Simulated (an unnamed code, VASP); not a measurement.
# Cross-check of AlAs between VASP and the unnamed code, part 2 of 2

One calculation is typed for both programs; each brings its own data sets and cutoff. How far apart do they land?

VASP 6.6.1 and the unnamed code.

So far: The structure; VASP: G0W0 gap, PBE.

## Step 3: unnamed code: G0W0 gap, PBE

Level of this step: the unnamed code beside VASP: G0W0 on Kohn-Sham DFT, plane waves, PBE, G0W0 (unnamed code).

The unnamed code runs on its default PAW (the set named soft_2) files.

The same cell, functional and mesh now go to the unnamed code, which takes its cutoff from its data sets.

Input file input.yaml:

```yaml
crystal:
  lattice:
    - [0.0, 2.8304, 2.8304]
    - [2.8304, 0.0, 2.8304]
    - [2.8304, 2.8304, 0.0]
  atoms:
    - { symbol: Al, position: [0.0, 0.0, 0.0] }
    - { symbol: As, position: [0.25, 0.25, 0.25] }
hamiltonian:
  xc: pbe
  pseudopotentials: { kind: paw }
kpoints:
  mp_grid: { grid: [6, 6, 6] }
scf:
  occupations: { method: fixed }
gw:
  n_empty_bands: 340
  ecut_chi: 220.0
  qp_bands: [v2, c2]
  qp_kpoints: band_edges
  screening: { model: contour_deformation }
```

Launch:

```sh
dft run input.yaml --threads 4 --pin off --max-ram 9216MiB --backend cpu --events-out ev --progress --plain --runs-dir out
```

Numbers of over 12 decimals in the logs are rounded to 6 here.

The log of the run:

```text
Engine: dft, aarch64-unknown-linux-gnu
Pseudopotentials: kind: paw
Pseudopotential: Al, paw, valence charge 3, recommended cutoff 420 eV (normal), Al.paw
Pseudopotential: As, paw, valence charge 15, recommended cutoff 420 eV (normal), As.paw
Functional definition: PBE
  parameter kappa = 0.804
  parameter beta = 0.066725
  exchange = pbe_x(kappa = kappa, mu = beta*pi^2/3)
  correlation = pbe_c(beta = beta)
Crystal: 2 atoms, lattice volume = 45.350 Å³
Basis set: ecut = 420 eV, 893 PW (Γ)
Bands: 13, of which v1, the nominal top of the filled ones, is band 9 counted from 1 (8 counted from 0)
Symmetry: 24 space group operations
Space group: F-43m (ITA 216), of the structure as read, at distance tolerance 3.6e-5 Å
k-points: 16 of 216 (time reversal used)
Non-local potential: Al, projectors of the file, l = 0: 2, l = 1: 2, l = 2: 1
Non-local potential: As, projectors of the file, l = 0: 2, l = 1: 2, l = 2: 3, l = 3: 1
PAW form: soft (Blöchl's): semilocal exchange-correlation on the pseudo side does not see the compensation charge
PAW one-centre angular grid: Al, 110 points (default); XC on 64 Gauss nodes
PAW one-centre angular grid: As, 590 points (default); XC on 64 Gauss nodes
Initial density: superposition of atomic densities (neutral atoms: chi_scale 0, normalization atom), corrected by the library's trained network
Initial wavefunctions: pseudopotential atomic-orbital guess
Functional: x = pbe(κ = 0.804, μ = 0.219515), c = pbe(β = 0.066725)
SCF iter   1: F=—  HF=-5394.591881 eV  |F-HF|=—  |Δ(HF+E_count)|=         —  Δρ=1.42e-3  dr2=1.65e-3  ethr=1.77e-3  ⟨swp⟩=4.6  Hψ=1068  notcnv=0  defer=27
preconditioner: auto → none  [insulator: Δε(μ)=1.420 eV  Ē_g=9.905 eV  n_scr=14 (ndim 8)  ℏωp=15.6 eV  f_vac=0.006  ε∞_Penn≈3.5]
SCF iter   2: F=—  HF=-5394.591187 eV  |F-HF|=—  |Δ(HF+E_count)|=   6.94e-4  Δρ=4.38e-4  dr2=8.07e-5  ethr=9.14e-6  ⟨swp⟩=2.1  Hψ=409  notcnv=0  defer=27
SCF iter   3: F=—  HF=-5394.591226 eV  |F-HF|=—  |Δ(HF+E_count)|=   3.85e-5  Δρ=1.75e-4  dr2=8.73e-6  ethr=4.48e-7  ⟨swp⟩=2.1  Hψ=267  notcnv=0  defer=17
SCF iter   4: F=—  HF=-5394.591236 eV  |F-HF|=—  |Δ(HF+E_count)|=   9.87e-6  Δρ=2.26e-5  dr2=2.21e-7  ethr=4.85e-8  ⟨swp⟩=3.0  Hψ=352  notcnv=0  defer=30
iter 5 did not close the SCF: its close was put off for the readings that it lacked (scf_convergence_deferred on its scf_iter line)
SCF iter   5: F=-5394.591236 eV  HF=-5394.591236 eV  |F-HF|=2.35e-8  |Δ(HF+E_count)|=   1.29e-7  Δρ=9.63e-6  dr2=2.31e-8  ethr=1.23e-9  ⟨swp⟩=2.0  Hψ=352  notcnv=0  defer=32
SCF iter   6: F=-5394.591236 eV  HF=-5394.591236 eV  |F-HF|=5.58e-10  |Δ(HF+E_count)|=   2.94e-8  Δρ=1.25e-6  dr2=4.92e-10  ethr=1.28e-10  ⟨swp⟩=3.7  Hψ=932  notcnv=0
SCF 1 converged in 6 iterations: F = -5394.591236 eV  dr2 = 4.92e-10
  greatest PAW one-centre occupation: 0.999 electrons in one spin orbital (limit 2), on the As atom at site 1 (counted from 0), in its partial waves of l = 2
NSCF: frozen V_eff on 16 k-points
G₀W₀ screening: q 1/16
G₀W₀ screening: q 2/16 (q-point 6)
G₀W₀ screening: q 3/16 (q-point 7)
G₀W₀ screening: q 4/16 (q-point 8)
G₀W₀ screening: q 5/16 (q-point 11)
G₀W₀ screening: q 6/16 (q-point 14)
G₀W₀ screening: q 7/16 (q-point 15)
G₀W₀ screening: q 8/16 (q-point 9)
G₀W₀ screening: q 9/16 (q-point 12)
G₀W₀ screening: q 10/16 (q-point 16)
G₀W₀ screening: q 11/16 (q-point 2)
G₀W₀ screening: q 12/16 (q-point 3)
G₀W₀ screening: q 13/16 (q-point 5)
G₀W₀ screening: q 14/16 (q-point 10)
G₀W₀ screening: q 15/16 (q-point 4)
G₀W₀ screening: q 16/16 (q-point 13)
G₀W₀ self-energy: k 1/9
G₀W₀ self-energy: k 2/9
G₀W₀ self-energy: k 3/9
G₀W₀ self-energy: k 4/9
G₀W₀ self-energy: k 5/9
G₀W₀ self-energy: k 6/9
G₀W₀ self-energy: k 7/9
G₀W₀ self-energy: k 8/9
G₀W₀ self-energy: k 9/9
NSCF: frozen V_eff on 1 k-points
NSCF: frozen V_eff on 1 k-points
SCF converged after 6 iterations
Free energy (F): -5394.591236 eV
Harris-Foulkes:  -5394.591236 eV  (|F-HF|=5.58e-10)
Internal energy: -5394.591236 eV  (E = F + TS)
E sigma→0 (E₀):  -5394.591236 eV
Fermi energy:    6.372202 eV
--- Per-component energies (eV) ---
  E_band       = -266.154100
  E_kinetic    = 126.864606
  E_local      = -2113.773741  (includes V_loc(G=0)·N_el)
  E_nonlocal   = -659.943125
  E_hartree    = 1130.806094
  E_xc         = -119.120821
  E_vxc        = -108.470842  (∫ρ·V_xc dr)
  E_paw        = -2303.088195  (= ΣΔE_a)
  E_vpaw       = 227.557432  (= ΣTr[D̂ρ^β])
  E_aug_tail   = 0.000006  (compensation charges beyond the density's cutoff)
  E_ewald      = -1456.336059
  E_smearing   = -0.000000  (= −TS)
  E_closure    = -0.000000  (closes the sum)
  Σ components = -5394.591236   (vs F -5394.591236, Δ=0.00e0)
--- Band table (eV; the first three rows and the last of 16) ---
  k-point 0: bands = [... 5 lower, -5.4914, 6.3722, 6.3722, 6.3722, 8.4254, 10.6720, 10.6720, 10.6720]
  k-point 1: bands = [... 5 lower, -5.2235, 4.2796, 6.1104, 6.1104, 9.2010, 11.1072, 11.1072, 11.5720]
  k-point 2: bands = [... 5 lower, -4.5460, 1.8879, 5.7115, 5.7115, 8.7459, 11.2432, 11.2432, 13.8753]
  k-point 15: bands = [... 5 lower, -3.5024, 1.1889, 3.4440, 3.6916, 9.5472, 10.4938, 13.5009, 14.2103]
--- G₀W₀: contour deformation, 7 samples at zero and on the imaginary axis and 2 off it, 216 q-points, 340 empty bands' worth ---
  eigenvalues of the whole cell's RPA ε∞ on this k-mesh (on a slab, of 1 + 4πα/V) = 10.1382, 10.1382, 10.1382; static W/v taken at q = 0 is 0.098637
  bands read: the sum over 349 bands ends inside a degenerate multiplet in 2 slots, whose members it reads at an even weight; the widest, k=0: bands 348 to 350 (counted from 1) at 2/3 each
  gw.qp_kpoints: band_edges: 9 of 16 stored k-points solved, in 1 pass; an edge of the gap read off the rows below is read off those points alone
    valence top: of the k-points left out ik 7 came nearest to being solved in a further pass, in band 9 (counted from 1, as in the quasiparticle table): it holds the edge there only if its correction is more favourable than any solved in that band by at least 0.877 eV; those differ by 0.052 eV
    conduction bottom: of the k-points left out ik 10 came nearest to being solved in a further pass, in band 10 (counted from 1, as in the quasiparticle table): it holds the edge there only if its correction is more favourable than any solved in that band by at least 0.657 eV; those differ by 0.263 eV
    ik  band        ε_KS         Σx   Σc(E_QP)       V_xc       Z   E_QP_lin       E_QP  E_QP is
     0     8      6.3722   -15.7632     1.0351   -13.9412  0.7697     5.5781     5.5854  root
     0     9      6.3722   -15.7632     1.0351   -13.9412  0.7697     5.5781     5.5854  root
     0    10      8.4254    -9.5860    -4.0170   -13.8124  0.7828     8.6353     8.6348  root
     0    11     10.6720    -6.6750    -4.3777   -11.2059  0.7639    10.8256    10.8253  root
     1     8      6.1104   -15.6548     1.1145   -13.7518  0.7675     5.3143     5.3220  root
     1     9      6.1104   -15.6548     1.1145   -13.7518  0.7675     5.3143     5.3220  root
     1    10      9.2010    -8.4708    -4.0729   -12.7139  0.7777     9.3715     9.3712  root
     1    11     11.1072    -6.6586    -4.5268   -11.3338  0.7578    11.2560    11.2556  root
     2     8      5.7115   -15.6512     1.2831   -13.5665  0.7637     4.9012     4.9098  root
     2     9      5.7115   -15.6512     1.2831   -13.5665  0.7637     4.9012     4.9098  root
     2    10      8.7459    -7.9660    -3.9289   -12.0343  0.7812     8.8857     8.8854  root
     2    11     11.2432    -6.0554    -4.5403   -10.7162  0.7596    11.3639    11.3637  root
     3     8      5.5503   -15.6846     1.3573   -13.5185  0.7621     4.7324     4.7415  root
     3     9      5.5503   -15.6846     1.3573   -13.5185  0.7621     4.7324     4.7415  root
     3    10      8.5190    -7.9967    -3.8622   -11.9886  0.7826     8.6489     8.6486  root
     3    11     11.0608    -5.8002    -4.4617   -10.3676  0.7635    11.1667    11.1665  root
     4     8      5.5917   -15.3632     1.2867   -13.2798  0.7631     4.7864     4.7951  root
     4     9      5.5917   -15.3632     1.2867   -13.2798  0.7631     4.7864     4.7951  root
     4    10      9.6688    -6.4453    -4.0824   -10.6174  0.7751     9.7585     9.7583  root
     4    11     10.3085    -9.0606    -4.3118   -13.5280  0.7688    10.4644    10.4640  root
     6     8      4.2665   -15.0857     1.7386   -12.5554  0.7479     3.4628     3.4748  root
     6     9      5.1133   -15.4641     1.5093   -13.1385  0.7578     4.2868     4.2970  root
     6    10      9.3446    -6.9013    -4.0144   -10.9872  0.7789     9.4162     9.4161  root
     6    11     11.1600    -6.7920    -4.4961   -11.3724  0.7607    11.2444    11.2443  root
[...]
9     8      4.5860   -15.3279     1.7334   -12.7656  0.7511     3.7450     3.7572  root
     9     9      4.5860   -15.3279     1.7334   -12.7656  0.7511     3.7450     3.7572  root
     9    10      8.3726    -5.9478    -3.7612    -9.7047  0.7852     8.3683     8.3683  root
     9    11      9.3782    -6.2676    -3.9767   -10.2888  0.7822     9.4227     9.4227  root
    12     8      4.2052   -15.3641     1.9067   -12.6185  0.7456     3.3527     3.3664  root
    12     9      4.2052   -15.3641     1.9067   -12.6185  0.7456     3.3527     3.3664  root
    12    10      7.8138    -5.5152    -3.6619    -9.1237  0.7894     7.7603     7.7603  root
    12    11      8.6734    -6.5288    -3.7490   -10.3146  0.7859     8.7102     8.7101  root
```

The job ended after 5.5 min (4 threads of Arm Neoverse V2, shared host; peak memory 0.84 GiB).

## Step 4: Differences

Known differences besides the potentials themselves: the two programs' PAW sets differ in cores and partial waves; the data sets hold 18 valence electrons in the unnamed code (default PAW (the set named soft_2) files) and 8 in VASP; the cutoff is 420 eV in the unnamed code and 300 eV in VASP; VASP leaves aspherical gradient terms in its spheres out (LASPH is not set), the unnamed code keeps them; the unnamed code integrates over frequency by contour deformation, VASP on a grid of NOMEGA points. Total energies have different zeros and are not compared.

Compared:

```tsv
quantity	unnamed code	VASP	difference
G0W0 gap on the mesh (eV)	2.18	2.12	+0.07
PBE gap under it (eV)	1.44	1.43	+0.01
```

## Step 5: Outcome

```yaml
difference_in_g0w0_gap_on_the_mesh_g0w0_gap_pbe: 0.067 eV
```

The difference in G0W0 gap on the mesh is 0.067 eV (G0W0 gap, PBE), within the 0.15 eV picked in this series as the mark of a large difference. Such differences can come from data sets, numerical settings and the points named under the comparisons, not from the functional's error against experiment.

[Lines on the potential files, build, host, timing and source positions are cut from VASP's logs without a mark.]

[Logs are printed without paths, hosts, clocks, repeated set-up lines and the standing remarks that a program may print on its own settings, such as how far it seeks lower states.]

[Hosts, paths, dates, database ids (printed as entryN), source tags and the programs' standing remarks are cut or masked in the printed files.]
